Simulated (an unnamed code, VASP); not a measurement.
**GeSe2 in two plane-wave programs**

Wanted: the spread between two codes on one cell, functional and k mesh. The cell is taken from a series of runs on this material, whose earlier steps may have relaxed, scaled, displaced or heated it; both programs get it as it stands.

Method: plane waves, with VASP 6.6.1 beside it; PBE, in the unnamed code.

**1. The starting structure**

The cell holds 3 atoms: 1 Ge and 2 Se. Its edges and angles: a = 3.428 Å, b = 3.508 Å, c = 30.460 Å, α = 90.0°, β = 90.0°, γ = 119.3°. Vacuum lies along c.

**2. The unnamed code: zone-centre phonons, PBE**

The unnamed code runs on its PAW soft_1 files.

Second derivatives magnify differences that forces hide, and they need a tight electronic threshold.

input.yaml

```yaml
crystal:
  lattice:
    - [3.4281089122, 0.0, 0.0]
    - [-1.7140544561, 3.0606488711, 0.0]
    - [0.0, 0.0, 30.46]
  atoms:
    - { symbol: Ge, position: [0.3343111568, 0.6686223135, 0.3282994091] }
    - { symbol: Se, position: [0.6661777549, 0.3323555099, 0.3840947578] }
    - { symbol: Se, position: [0.6661777549, 0.3323555099, 0.2725040604] }
  periodic: [true, true, false]
kpoints:
  mp_grid: { grid: [15, 15, 1] }
hamiltonian:
  xc: pbe
  pseudopotentials: { kind: paw, paw: { folder: soft_1 } }
scf:
  occupations: { method: methfessel_paxton, width: 0.2 }
output:
  eigenvalues: true
phonons:
  method: dfpt
```

Command:

```
$ dft run input.yaml --threads 4 --pin off --max-ram 16384MiB --backend cpu --events-out ev --progress --plain --runs-dir out
```

Numbers of over 12 decimals in the logs are rounded to 6 here.

Output:

```text
Warning: crystal.symmetry: narrowed to the stabiliser of the run's FFT grids — unitary ops 4 → 2. A phonons.method: dfpt run fills in the rows of the dynamical matrix that it does not solve by its symmetry operations, which is exact only for operations that map its FFT grids onto themselves: filled in by any other, the frequencies could depend on the order in which like atoms are typed, or, by more than the grids' own error, on where the crystal sits among the grids' points. Excluded: 2 operations. The run can therefore solve more perturbations, solve them on more k-points, or both, and cost more. [rest of the remark cut]
Engine: dft, aarch64-unknown-linux-gnu
Pseudopotentials: kind: paw
Pseudopotential: Ge, paw, valence charge 14, recommended cutoff 420 eV (normal), soft_1/Ge.paw
Pseudopotential: Se, paw, valence charge 16, recommended cutoff 420 eV (normal), soft_1/Se.paw
Functional definition: PBE
  parameter kappa = 0.804
  parameter beta = 0.066725
  exchange = pbe_x(kappa = kappa, mu = beta*pi^2/3)
  correlation = pbe_c(beta = beta)
Crystal: 3 atoms, lattice volume = 319.594 Å³
Basis set: ecut = 420 eV, 6187 PW (Γ), exchange–correlation on 48×48×432 points (8 copies of the dense FFT grid, shifted against one another)
Bands: 28, of which v1, the nominal top of the filled ones, is band 23 counted from 1 (22 counted from 0)
Symmetry: 4 space group operations
k-points: 64 of 225 (irreducible under 2 space group operations, time reversal used)
Non-local potential: Ge, projectors of the file, l = 0: 2, l = 1: 2, l = 2: 3, l = 3: 1
Non-local potential: Se, projectors of the file, l = 0: 2, l = 1: 2, l = 2: 3, l = 3: 1
PAW form: soft (Blöchl's): semilocal exchange-correlation on the pseudo side does not see the compensation charge
PAW one-centre angular grid: Ge, 590 points (default); XC on 64 Gauss nodes
PAW one-centre angular grid: Se, 590 points (default); XC on 64 Gauss nodes
Initial density: superposition of atomic densities (neutral atoms: chi_scale 0, normalization atom)
Initial wavefunctions: pseudopotential atomic-orbital guess
Functional: x = pbe(κ = 0.804, μ = 0.219515), c = pbe(β = 0.066725)
iter 1 solved again at ethr=1.13e-3 eV; its pass at ethr=3.10e-3 eV (dr2=5.20e-1 eV) is discarded
SCF iter   1: F=—  HF=-15232.778380 eV  |F-HF|=—  |Δ(HF+E_count)|=         —  Δρ=1.27e-2  dr2=5.23e-1  ethr=1.13e-3  ⟨swp⟩=1.8  Hψ=12836  notcnv=0
preconditioner: auto → LDOS  [metal: Δε(μ)=0.083 eV  Ē_g=9.832 eV  σ=0.200 eV  W_gap=0.34  n_scr=18 (ndim 8)  ℏωp=8.3 eV  f_vac=0.761  D(μ)=1.38/eV (n_scr^D=8)  β→1.0]
SCF iter   2: F=—  HF=-15232.674703 eV  |F-HF|=—  |Δ(HF+E_count)|=   1.04e-1  S|Δr|=    0.00e0  Δρ=4.00e-3  dr2=6.77e-2  ethr=1.13e-3  ⟨swp⟩=4.0  Hψ=3676  notcnv=0
SCF iter   3: F=—  HF=-15232.661492 eV  |F-HF|=—  |Δ(HF+E_count)|=   1.32e-2  S|Δr|=    0.00e0  Δρ=1.50e-3  dr2=1.20e-2  ethr=1.47e-4  ⟨swp⟩=2.9  Hψ=4155  notcnv=0  defer=19
SCF iter   4: F=—  HF=-15232.655162 eV  |F-HF|=—  |Δ(HF+E_count)|=   6.33e-3  S|Δr|=    0.00e0  Δρ=5.35e-4  dr2=1.41e-3  ethr=2.60e-5  ⟨swp⟩=2.6  Hψ=2825  notcnv=0  defer=19
SCF iter   5: F=—  HF=-15232.654740 eV  |F-HF|=—  |Δ(HF+E_count)|=   4.22e-4  S|Δr|=    0.00e0  Δρ=1.17e-4  dr2=7.21e-5  ethr=3.06e-6  ⟨swp⟩=3.5  Hψ=3877  notcnv=0  defer=19
SCF iter   6: F=—  HF=-15232.654716 eV  |F-HF|=—  |Δ(HF+E_count)|=   2.39e-5  S|Δr|=    0.00e0  Δρ=3.26e-5  dr2=4.50e-6  ethr=1.57e-7  ⟨swp⟩=2.8  Hψ=2974  notcnv=0  defer=19
SCF iter   7: F=—  HF=-15232.654753 eV  |F-HF|=—  |Δ(HF+E_count)|=   3.73e-5  S|Δr|=    0.00e0  Δρ=6.72e-6  dr2=1.88e-7  ethr=9.78e-9  ⟨swp⟩=3.1  Hψ=3265  notcnv=0  defer=19
SCF iter   8: F=—  HF=-15232.654754 eV  |F-HF|=—  |Δ(HF+E_count)|=   3.25e-7  S|Δr|=    0.00e0  Δρ=1.72e-6  dr2=1.91e-8  ethr=4.08e-10  ⟨swp⟩=3.7  Hψ=4008  notcnv=0  defer=19
SCF iter   9: F=—  HF=-15232.654754 eV  |F-HF|=—  |Δ(HF+E_count)|=   1.16e-8  S|Δr|=    0.00e0  Δρ=5.76e-7  dr2=1.39e-9  ethr=4.14e-11  ⟨swp⟩=2.6  Hψ=3468  notcnv=0  defer=19
SCF iter  10: F=—  HF=-15232.654754 eV  |F-HF|=—  |Δ(HF+E_count)|=   7.41e-9  S|Δr|=    0.00e0  Δρ=1.38e-7  dr2=6.17e-11  ethr=3.03e-12  ⟨swp⟩=3.0  Hψ=3865  notcnv=0  defer=19
SCF iter  11: F=-15232.654754 eV  HF=-15232.654754 eV  |F-HF|=2.16e-10  |Δ(HF+E_count)|=   2.46e-9  S|Δr|=    0.00e0  Δρ=3.05e-8  dr2=3.31e-12  ethr=1.00e-12  ⟨swp⟩=15.1  Hψ=12422  notcnv=0
SCF 1 converged in 11 iterations: F = -15232.654754 eV  dr2 = 3.31e-12
  greatest PAW one-centre occupation: 1.000 electrons in one spin orbital (limit 2), on the Se atom at site 1 (counted from 0), in its partial waves of l = 2
DFPT response loops at Γ: preconditioner auto → none (partly filled bands, converged f_vac=0.764); β = 0.50; Broyden in place of MSR1
SCF converged after 11 iterations
Stability not checked: this state was not tested for a lower state beside it, because cold or Methfessel-Paxton smearing, or corrected tetrahedra, fill the levels in a way that the test cannot read (fill_not_monotonic; see scf.lower_state_search)
Free energy (F): -15232.654754 eV
Harris-Foulkes:  -15232.654754 eV  (|F-HF|=2.16e-10)
Internal energy: -15232.657895 eV  (E = F + TS)
E sigma→0 (E₀):  -15232.655539 eV
Entropy (-TS):   0.003141 eV (1.047 meV/atom)
Fermi energy:    -5.499686 eV
--- Per-component energies (eV) ---
  E_band       = -1541.299401
  E_kinetic    = 312.326661
  E_local      = -114809.383282  (includes V_loc(G=0)·N_el)
  E_nonlocal   = -490.550932
  E_hartree    = 57179.281497
  E_xc         = -240.606153
  E_vxc        = -244.160789  (∫ρ·V_xc dr)
  E_paw        = -6273.611377  (= ΣΔE_a)
  E_vpaw       = -668.093132  (= ΣTr[D̂ρ^β])
  E_aug_tail   = -0.000742  (compensation charges beyond the density's cutoff)
  E_ewald      = 49089.886433
  E_smearing   = 0.003141  (= −TS)
  E_closure    = -0.000000  (closes the sum)
  Σ components = -15232.654754   (vs F -15232.654754, Δ=0.00e0)
--- Band table (eV; the first three rows and the last of 64) ---
  k-point 0: bands = [... 19 lower, -5.9110, -5.6634, -4.9263, -4.7164, -4.7094, -1.4832 (-1.4832°), -1.2338 (-1.2338°), -1.1948, ... 1 higher]
  k-point 1: bands = [... 19 lower, -6.5754, -5.7762, -5.3201, -4.7736, -4.2791, -1.6627 (-1.6627°), -1.0849 (-1.0849°), -0.9655, ... 1 higher]
  k-point 2: bands = [... 19 lower, -7.6532, -6.1626, -6.0623, -4.9282, -3.9350, -1.9902, -0.8326 (-0.8326°), -0.5049, ... 1 higher]
  k-point 63: bands = [... 19 lower, -9.6212, -9.2099, -7.2212, -6.2488, -5.0487, -2.6004, -0.7709, -0.3578, ... 1 higher]
  ° read free of the cell's end (the report's vacuum.weakly_bound_levels)
--- Phonons (Γ-DFPT): 9 representative perturbations + reference, on 64 of 225 k-points (Σ response iterations 33) ---
  ASR residual: 6.600e-5 → 0.000e0 eV/Å²; symmetrization residual: 1.756e-5 eV/Å²
  The last average, over the group as it would stand without the narrowing to the FFT grids, took up to 5.751e-5 eV/Å² of the zone centre's force constants
  ASR residual per site (eV/Å²): 2.42e-5 6.60e-5 5.22e-5
  Γ frequencies (cm⁻¹): -76.44 -72.03 0.00 0.00 0.00 132.44 140.01 164.34 171.64
  non-analytic LO–TO correction: not included (Born effective charges unavailable; polar crystals: no LO–TO splitting at Γ)
```

Elapsed: 2.5 min, on 4 threads of Arm Neoverse V1, shared host; peak memory 2.1 GiB.

(Part 1 of 2 ends here.)

[Lines on the potential files, build, host, timing and source positions are cut from VASP's logs without a mark.]

[Logs are printed without paths, hosts, clocks, repeated set-up lines and the standing remarks that a program may print on its own settings, such as how far it seeks lower states.]

[Hosts, paths, dates, database ids (printed as entryN), source tags and the programs' standing remarks are cut or masked in the printed files.]

[VASP runs that did not converge can be left out without a line of their own.]
